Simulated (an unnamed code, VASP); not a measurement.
## TiZn (Ti-Zn-Zn-Ti stack, (111) layers): VASP beside the unnamed code

Aim: how closely do two programs agree when they are given the same cell, functional and k mesh? Of the first pair: The structure shown is the start of the unnamed-code relaxation below; VASP solves that cell, so the two are compared at the walk's first step.

Method: plane waves, with VASP 6.6.1 beside it; PBEsol, in the unnamed code.

### 1. Starting point

The cell holds 4 atoms: 2 Ti and 2 Zn. Its edges and angles: a = 2.776 Å, b = 2.776 Å, c = 37.399 Å, α = 90.0°, β = 90.0°, γ = 120.0°. It derives from TiZn. Vacuum lies along c. The height across the vacuum is the one that the program set for its solve, not the one typed.

### 2. The unnamed code: relaxation, PBEsol

The unnamed code runs on its PAW soft_1 files.

The two programs are compared at the cell with which this relaxation starts, whose forces are those of its first step.

Contents of input.yaml:

```yaml
crystal:
  lattice:
    - [2.77596, 0.0, 0.0]
    - [-1.38798, 2.40405, 0.0]
    - [0.0, 0.0, 17.79968]
  atoms:
    - { symbol: Ti, position: [0.0, 0.0, 0.30899432] }
    - { symbol: Zn, position: [0.33333333, 0.66666667, 0.43633144] }
    - { symbol: Zn, position: [0.66666667, 0.33333333, 0.56366856] }
    - { symbol: Ti, position: [0.0, 0.0, 0.69100568] }
  periodic: [true, true, false]
kpoints:
  mp_grid: { grid: [12, 12, 1] }
hamiltonian:
  xc: pbesol
  pseudopotentials: { kind: paw, paw: { folder: soft_1 }, xc_functional: pbe }
scf:
  occupations: { method: gaussian, width: 0.1 }
output:
  forces: true
  stress: true
  eigenvalues: true
relax:
  adjacent_minimum: "off"
  f_tol: 0.005
  max_steps: 80
  cell: { stress_2d_tol: 0.02 }
```

The run is started by

```
dft run input.yaml --threads 4 --pin off --max-ram 12288MiB --backend cpu --events-out ev --progress --plain --runs-dir out
```

Numbers of over 12 decimals in the logs are rounded to 6 here.

Log:

```text
Warning: crystal.periodic: the lattice vector that does not repeat stood 0.000° off the slab's normal, 17.800 Å along it as the deck builds it. The run solves the slab on a vector along the normal, 37.399 Å long, with every atom where it was (on the deck's vector they left 11.00 Å outside them, and the widest stretch free of ions among them is 2.27 Å). A fractional position that the run reports is one of the run's ce [...]
crystal.periodic: the lattice vector that does not repeat stood 0.000° off the slab's normal, 17.800 Å along it as the deck builds it. The run solves the slab on a vector along the normal, 37.399 Å long, with every atom where it was (on the deck's vector they left 11.00 Å outside them, and the widest stretch free of ions among them is 2.27 Å). A fractional position that the run reports is one of the run's cell, which [...]
Engine: dft, aarch64-unknown-linux-gnu
Pseudopotentials: kind: paw
Pseudopotential: Ti, paw, valence charge 12, recommended cutoff 420 eV (normal), soft_1/Ti.paw
Pseudopotential: Zn, paw, valence charge 12, recommended cutoff 420 eV (normal), soft_1/Zn.paw
Functional definition: PBEsol
  exchange = pbesol_x
  correlation = pbesol_c
Crystal: 4 atoms, lattice volume = 249.586 Å³
Basis set: ecut = 420 eV, 4925 PW (Γ), exchange–correlation on 40×40×500 points (8 copies of the dense FFT grid, shifted against one another)
Bands: 29, of which v1, the nominal top of the filled ones, is band 24 counted from 1 (23 counted from 0)
Symmetry: 12 space group operations
Space group: P-3m1 (ITA 164), of the structure as read, at distance tolerance 6.3e-5 Å
k-points: 19 of 144
Non-local potential: Ti, projectors of the file, l = 0: 3, l = 1: 2, l = 2: 3, l = 3: 1
Non-local potential: Zn, projectors of the file, l = 0: 2, l = 1: 2, l = 2: 3, l = 3: 1
PAW form: soft (Blöchl's): semilocal exchange-correlation on the pseudo side does not see the compensation charge
PAW frozen core: Ti, regenerated for the run's functional, and the local potential with it (the file was generated under x = pbe(κ = 0.804, μ = 0.219515), c = pbe(β = 0.066725))
PAW frozen core: Zn, regenerated for the run's functional, and the local potential with it (the file was generated under x = pbe(κ = 0.804, μ = 0.219515), c = pbe(β = 0.066725))
PAW one-centre angular grid: Ti, 590 points (default); XC on 64 Gauss nodes
PAW one-centre angular grid: Zn, 590 points (default); XC on 64 Gauss nodes
Initial density: superposition of atomic densities (neutral atoms: chi_scale 0, normalization atom)
Initial wavefunctions: pseudopotential atomic-orbital guess
Functional: x = pbesol(κ = 0.804, μ = 0.123457), c = pbesol(β = 0.046)
[...]
SCF iter   7: F=—  HF=-11507.741450 eV  |F-HF|=—  |Δ(HF+E_count)|=   2.96e-8  Δρ=2.45e-6  dr2=4.00e-8  ethr=7.59e-10  ⟨swp⟩=2.5  Hψ=832  notcnv=0
SCF iter   8: F=-11507.741450 eV  HF=-11507.741450 eV  |F-HF|=1.64e-8  |Δ(HF+E_count)|=   3.56e-8  Δρ=1.14e-6  dr2=4.48e-9  ethr=7.57e-11  ⟨swp⟩=8.6  Hψ=3083  notcnv=0
SCF 4 converged in 8 iterations: F = -11507.741450 eV  dr2 = 4.48e-9
relax step   4: F+E_penalty+E_count = -11507.74145006 eV  Δ(F+E_penalty+E_count) = -9.072e-5 eV  max|allowed force component| = 5.197e-3 eV/Å  Δτ_max = 0.0056 Å  P = +0.036 N/m  Ω = 234.785 Å³  energy of the carried Pulay correction = +1.440e-3 eV  fix = [c, alpha, beta]  reactions: c +0.000 N/m  (8 SCF iters, dr2 threshold 3.63e-8 eV, accepted)
[...]
relax step   5: F+E_penalty+E_count = -11507.74145374 eV  Δ(F+E_penalty+E_count) = -3.684e-6 eV  max|allowed force component| = 6.897e-5 eV/Å  Δτ_max = 0.0013 Å  P = -0.001 N/m  Ω = 234.823 Å³  energy of the carried Pulay correction = +1.436e-3 eV  fix = [c, alpha, beta]  reactions: c -0.000 N/m  (8 SCF iters, dr2 threshold 1.69e-9 eV, accepted)
[...]
relax step   6: F+E_penalty+E_count = -11507.73982959 eV  Δ(F+E_penalty+E_count) = +1.624e-3 eV  max|allowed force component| = 8.218e-5 eV/Å  Δτ_max = 0.0000 Å  P = +0.012 N/m  Ω = 234.823 Å³  fix = [c, alpha, beta]  reactions: c +0.000 N/m  stress off target by 1.15e-2 N/m on what of the cell is left free  SCF on the basis re-selected at this cell (its energy is not comparable with the rows above)  (10 SCF iters)
basis re-selected at this cell: Δ(F+E_penalty+E_count) = +1.624e-3 eV, ΔP = +0.012 N/m vs the last step (what re-selecting the basis moved, of the pressure what is left beyond the Pulay correction that the steps carried, after the strain that the cell walked since its last selection, with what the two solves' SCF thresholds leave and, on support functions, any second-order correction that the steps lacked; it is no measure of the basis error at this ecutwfc). The dense FFT grid was sized anew with the basis: this SCF ran on 18×18×250 points, the steps before it on 20×20×250, so part of this shift can come from that change (see relax.cell in the input reference). [rest of the remark cut]
SCF converged after 10 iterations
Free energy (F): -11507.739830 eV
Harris-Foulkes:  -11507.739830 eV  (|F-HF|=1.47e-10)
Internal energy: -11507.705492 eV  (E = F + TS)
E sigma→0 (E₀):  -11507.722661 eV
Entropy (-TS):   -0.034337 eV (-8.584 meV/atom)
Fermi energy:    -4.851659 eV
--- Per-component energies (eV) ---
  E_band       = -1029.459070
  E_kinetic    = 864.092589
  E_local      = -216388.445565  (includes V_loc(G=0)·N_el)
  E_nonlocal   = 1759.977397
  E_hartree    = 107155.269220
  E_xc         = -387.174309
  E_vxc        = -394.219700  (∫ρ·V_xc dr)
  E_paw        = -5751.199487  (= ΣΔE_a)
  E_vpaw       = -1181.401644  (= ΣTr[D̂ρ^β])
  E_aug_tail   = -0.000709  (compensation charges beyond the density's cutoff)
  E_ewald      = 101237.901891
  E_core_change = 1.873481  (= ΣΔE_core)
  E_smearing   = -0.034337  (= −TS)
  E_closure    = -0.000000  (closes the sum)
  Σ components = -11507.739830   (vs F -11507.739830, Δ=0.00e0)
--- Forces (eV/Å), atoms counted from 1 ---
  atom   1  Ti    -0.00000000     0.00000000    -0.00008218
  atom   2  Zn     0.00000000     0.00000000     0.00005011
  atom   3  Zn    -0.00000000    -0.00000000    -0.00005011
  atom   4  Ti     0.00000000    -0.00000000     0.00008218
  max |Σ_I F_I| component: 0.00e0 eV/Å
--- 2D stress c σ (N/m, compression-positive) ---
        0.011517      -0.000000       0.000000
       -0.000000       0.011517       0.000000
        0.000000       0.000000       0.000000
  P = ½ c Tr σ = 0.0115 N/m
--- Band table (eV; the first three rows and the last of 19) ---
  k-point 0: bands = [... 20 lower, -9.5205, -7.9668, -6.4295, -5.0425, -5.0103, -3.7129, -3.7129, -3.7124, ... 1 higher]
  k-point 1: bands = [... 20 lower, -9.2331, -7.7632, -6.2727, -4.9691, -4.9553, -3.8944, -3.8933, -3.5331, ... 1 higher]
  k-point 2: bands = [... 20 lower, -8.4678, -7.2068, -5.9222, -4.8253, -4.8168, -4.2838, -4.2742, -3.0193, ... 1 higher]
  k-point 18: bands = [... 20 lower, -5.4998, -5.4998, -4.9223, -4.6646, -4.6646, -4.6335, -4.6335, -3.6949, ... 1 higher]
--- Relaxed structure (5 steps of the walk, 5 accepted, 1 SCFs on fresh bases) ---
  F+E_penalty+E_count = -11507.73982959 eV   max|allowed force component| = 8.218e-5 eV/Å   (the final SCF, on the basis selected at the relaxed cell)
  cell:  # Å, volume = 234.8231 Å³
    - [2.692607, 0.0, 0]
    - [-1.346304, 2.331866, 0]
    - [0, 0, 37.399360]
  atoms:
    - { symbol: Ti, position: [0, 0, 0.145998] }
    - { symbol: Zn, position: [0.333333, 0.666667, 0.208058] }
    - { symbol: Zn, position: [0.666667, 0.333333, 0.267878] }
    - { symbol: Ti, position: [0, 0, 0.329938] }
```

It took 36 s on 4 threads of Arm Neoverse N1, shared host; peak memory 0.65 GiB.

Reading the cycles: dr2 is the Hartree energy of the density residual (eV), the measure of convergence; HF is the Harris–Foulkes estimate of the energy, which meets the free energy F at convergence.

### 3. VASP: single point, PBEsol, start cell, pair 1

The same cell, functional, mesh and smearing now go to VASP, with its own data sets.

Lines of VASP's logs that name or quote its potential files are left out.

Contents of INCAR:

```
SYSTEM = TiZn
PREC = Accurate
ENCUT = 400
EDIFF = 1E-06
NELM = 120
ISMEAR = 0
SIGMA = 0.1
LREAL = .FALSE.
ALGO = Normal
GGA = PS
NBANDS = 30
LASPH = .TRUE.
LORBIT = 11
LWAVE = .FALSE.
LCHARG = .FALSE.
ISIF = 2
LDIPOL = .TRUE.
IDIPOL = 3
DIPOL = 0.5 0.5 0.238
LVHAR = .TRUE.
GGA_COMPAT = .FALSE.
NELMDL = -8
KPAR = 2
```

Contents of POSCAR:

```
TiZn
1.0
    2.7759590000      0.0000000000      0.0000000000
   -1.3879790000      2.4040510000      0.0000000000
    0.0000000000      0.0000000000     37.3993600000
Ti Zn
2 2
Direct
    0.0000000000      0.0000000000      0.1470613401
    0.0000000000      0.0000000000      0.3288740770
    0.3333332826      0.6666668053      0.2076655857
    0.6666663572      0.3333331947      0.2682698314
```

Contents of KPOINTS:

```
Automatic mesh
0
Gamma
12 12 1
0 0 0
```

PAW data sets: Ti_sv and Zn (PBE family, release 64).

The run is started by

```
mpirun -np 2 vasp_std
```

Log:

```text
[banner, memory and clock lines left out]
running    2 mpi-ranks, on    1 nodes
 distrk:  each k-point on    1 cores,    2 groups
 distr:  one band on    1 cores,    1 groups

 POSCAR found type information on POSCAR TiZn
 POSCAR found :  2 types and       4 ions
|                                                                             |
|               ----> ADVICE to this user running VASP <----                  |
|                                                                             |
|     You enforced a specific xc type in the INCAR file but a different       |
|     [... a line on the potential file left out ...]
|     I HOPE YOU KNOW WHAT YOU ARE DOING!                                     |
|                                                                             |

 LDA part: xc-table for (Slater+PW92), standard interpolation
 POSCAR, INCAR and KPOINTS ok, starting setup
 FFT: planning ... GRIDC
 FFT: planning ... GRID_SOFT
 FFT: planning ... GRID
 WAVECAR not read
 entering main loop
       N       E                     dE             d eps       ncg     rms          rms(c)
DAV:   1     0.368688900900E+03    0.36869E+03   -0.21621E+04  1324   0.129E+03
DAV:   2     0.248449909224E+02   -0.34384E+03   -0.33556E+03  1206   0.386E+02
DAV:   3    -0.144426473341E+02   -0.39288E+02   -0.37746E+02  1850   0.130E+02
DAV:   4    -0.198322380492E+02   -0.53896E+01   -0.53308E+01  1802   0.313E+01
DAV:   5    -0.202730413604E+02   -0.44080E+00   -0.44070E+00  1502   0.773E+00
DAV:   6    -0.202884665367E+02   -0.15425E-01   -0.15425E-01  1708   0.158E+00
DAV:   7    -0.202888345599E+02   -0.36802E-03   -0.36802E-03  1588   0.216E-01
DAV:   8    -0.202888448790E+02   -0.10319E-04   -0.10319E-04  1564   0.376E-02    0.121E+01
DAV:   9    -0.180286657959E+02    0.22602E+01   -0.80296E+00  1384   0.352E+01    0.489E+00
DAV:  10    -0.178952220296E+02    0.13344E+00   -0.11310E+00  1380   0.838E+00    0.209E+00
DAV:  11    -0.178908909264E+02    0.43311E-02   -0.79497E-02  1604   0.186E+00    0.892E-01
DAV:  12    -0.178927293259E+02   -0.18384E-02   -0.55602E-02  1594   0.204E+00    0.415E-01
DAV:  13    -0.178880002952E+02    0.47290E-02   -0.20288E-02  1466   0.131E+00    0.756E-02
DAV:  14    -0.178883195545E+02   -0.31926E-03   -0.16076E-03  1436   0.282E-01    0.627E-02
[...]
DAV:  20    -0.178887605644E+02   -0.12135E-03   -0.15979E-05   890   0.988E-03    0.226E-03
DAV:  21    -0.178887862522E+02   -0.25688E-04   -0.11259E-06   842   0.400E-03    0.121E-03
DAV:  22    -0.178888066563E+02   -0.20404E-04   -0.23042E-06   792   0.270E-03    0.591E-04
DAV:  23    -0.178888187036E+02   -0.12047E-04   -0.66460E-07   774   0.216E-03    0.454E-04
DAV:  24    -0.178888244765E+02   -0.57729E-05   -0.36651E-07   726   0.124E-03    0.255E-04
DAV:  25    -0.178888271745E+02   -0.26980E-05   -0.13319E-07   728   0.729E-04    0.185E-04
DAV:  26    -0.178888282440E+02   -0.10695E-05   -0.35995E-08   662   0.643E-04    0.109E-04
DAV:  27    -0.178888289114E+02   -0.66741E-06   -0.31991E-08   674   0.424E-04
   1 F= -.17888829E+02 E0= -.17872843E+02  d E =-.319717E-01
```

Parts of OUTCAR (step 3):

```text
ion  position               nearest neighbor table
   1  0.000  0.000  0.147-   3 2.78   3 2.78   3 2.78
   2  0.000  0.000  0.329-   4 2.78   4 2.78   4 2.78
   3  0.333  0.667  0.208-   4 2.78   1 2.78   4 2.78   1 2.78   1 2.78   4 2.78
   4  0.667  0.333  0.268-   3 2.78   2 2.78   3 2.78   2 2.78   2 2.78   3 2.78

  LATTYP: Found a hexagonal cell.
 ALAT       =     2.7759590000
 C/A-ratio  =    13.4725909136

 Subroutine GETGRP returns: Found 12 space group operations
 (whereof  6 operations were pure point group operations)

The static configuration has the point symmetry C_3v.
 The point group associated with its full space group is D_3d.

 Found     19 irreducible k-points:

   k-points           NKPTS =     19   k-points in BZ     NKDIM =     19   number of bands    NBANDS=     30

   dimension x,y,z NGX =    18 NGY =   18 NGZ =  250
   dimension x,y,z NGXF=    36 NGYF=   36 NGZF=  500

   ENCUT  =  400.0 eV  29.40 Ry    5.42 a.u.   4.53  4.53 60.99*2*pi/ulx,y,z

   NELECT =      48.0000    total number of electrons

 k-points in reciprocal lattice and weights: Automatic mesh
   0.00000000  0.00000000  0.00000000       0.007
   0.08333333  0.00000000  0.00000000       0.042
   0.16666667  0.00000000  0.00000000       0.042
   0.25000000  0.00000000  0.00000000       0.042
   0.33333333  0.00000000  0.00000000       0.042
   0.41666667  0.00000000  0.00000000       0.042
   0.50000000  0.00000000  0.00000000       0.021
   0.08333333  0.08333333  0.00000000       0.042
   0.16666667  0.08333333  0.00000000       0.083
[...]
0.33333333  0.25000000  0.00000000       0.083
   0.33333333  0.33333333  0.00000000       0.014

 dipolmoment           0.000000      0.000000     -0.000000 electrons x Angstroem

 average (electrostatic) potential at core
       1 -82.4093       2 -82.4093       3 -41.4218       4 -41.4218

 E-fermi :  -1.9285

 k-point     1 :       0.0000    0.0000    0.0000
  band No.  band energies     occupation
    ...
     21      -6.4379      2.00000
     22      -4.8826      2.00000
     23      -3.1524      2.00000
     24      -2.0841      1.97221
     25      -2.0595      1.93606
     26      -0.8792      0.00000
     27      -0.8792      0.00000
     28      -0.8782      0.00000
     29      -0.8782      0.00000
     30       0.8324      0.00000

 k-point     2 :       0.0833    0.0000    0.0000
  band No.  band energies     occupation
    ...
     21      -6.1775      2.00000
     22      -4.7040      2.00000
     23      -3.0301      2.00000
     24      -2.0207      1.80793
     25      -2.0126      1.76601
     26      -1.0409      0.00000
     27      -1.0389      0.00000
     28      -0.7199      0.00000
     29      -0.7191      0.00000
     30       0.6310      0.00000

 k-point     3 :       0.1667    0.0000    0.0000
  band No.  band energies     occupation
    ...
     20      -7.9231      2.00000
     21      -5.4723      2.00000
     22      -4.2081      2.00000
     23      -2.7745      2.00000
     24      -1.8953      0.63904
     25      -1.8779      0.47461
     26      -1.3990      0.00000
     27      -1.3868      0.00000
     28      -0.2650      0.00000
     29      -0.2637      0.00000
    ...

  Total       -2.6694722     -2.6694721     -0.3740905     -0.0000006      0.0000000     -0.0000000
  in kB      -17.1362221    -17.1362219     -2.4014101     -0.0000036      0.0000000     -0.0000000
  external PRESSURE =     -12.2246180 kB  Pullay stress =       0.0000000 kB

  energy-cutoff  :      400.00
  volume of cell :      249.59
      direct lattice vectors                 reciprocal lattice vectors
     2.775959000  0.000000000  0.000000000     0.360235868  0.207982202  0.000000000
    -1.387979000  2.404051000  0.000000000     0.000000000  0.415964553  0.000000000
     0.000000000  0.000000000 37.399360000     0.000000000  0.000000000  0.026738425

 POSITION                                       TOTAL-FORCE (eV/Angst)
 -----------------------------------------------------------------------------------
      0.00000      0.00000      5.50000         0.000000      0.000000     -0.057021
      0.00000      0.00000     12.29968         0.000000     -0.000000      0.057021
      0.00000      1.60270      7.76656        -0.000000     -0.000000      0.204810
      1.38798      0.80135     10.03312         0.000000      0.000000     -0.204810
 -----------------------------------------------------------------------------------
    total drift:                                0.000131     -0.000000     -0.000022

  FREE ENERGIE OF THE ION-ELECTRON SYSTEM (eV)
  ---------------------------------------------------
  free  energy   TOTEN  =       -17.8888289114 eV

  energy  without entropy=      -17.8568572571  energy(sigma->0) =      -17.87284308

 vacuum level on the upper side and lower side of the slab         2.774         2.775

 total charge
# of ion       s       p       d       tot
------------------------------------------
    1        2.247   6.075   1.966  10.288
    2        2.247   6.075   1.966  10.288
    3        0.610   0.485   9.709  10.804
    4        0.610   0.485   9.709  10.804
--------------------------------------------------
tot          5.714  13.119  23.350  42.183

[... 3 further parts left out ...]
```

The run ends at a pressure of -1.22 GPa, with forces up to 0.20 eV/Å.

### 4. Side by side

Known differences besides the potentials themselves: the unnamed code cuts the interaction across the vacuum, VASP repeats the sheet with a dipole correction (LDIPOL); the cutoff is 420 eV in the unnamed code and 400 eV in VASP; the unnamed code makes its cores anew for this functional, VASP keeps those of its PBE data sets. Total energies have different zeros and are not compared.

Forces (eV/Å; atoms numbered as in POSCAR):

| atom | unnamed code x, y, z | VASP x, y, z |
| --- | --- | --- |
| Ti1 | 0.000, 0.000, -0.046 | 0.000, 0.000, -0.057 |
| Ti2 | 0.000, 0.000, 0.046 | 0.000, 0.000, 0.057 |
| Zn3 | 0.000, 0.000, 0.216 | 0.000, 0.000, 0.205 |
| Zn4 | 0.000, 0.000, -0.216 | 0.000, 0.000, -0.205 |

The forces differ by 6.4 meV/Å r.m.s., which is 7.4 % of the r.m.s. force of 0.087 eV/Å (both taken over all components). Where the cell holds vacuum, a pressure given here is an average over it and none of the material.

### 5. The unnamed code: relaxation, PBEsol

This run makes the geometry at which the two programs are then compared.

The structure compared here is the end of the unnamed-code relaxation.

This is the run of step 2 again, met here at its other cell.

(Continued in part 2 of 2.)

[Lines on the potential files, build, host, timing and source positions are cut from VASP's logs without a mark.]

[Logs are printed without paths, hosts, clocks, repeated set-up lines and the standing remarks that a program may print on its own settings, such as how far it seeks lower states.]

[Hosts, paths, dates, database ids (printed as entryN), source tags and the programs' standing remarks are cut or masked in the printed files.]
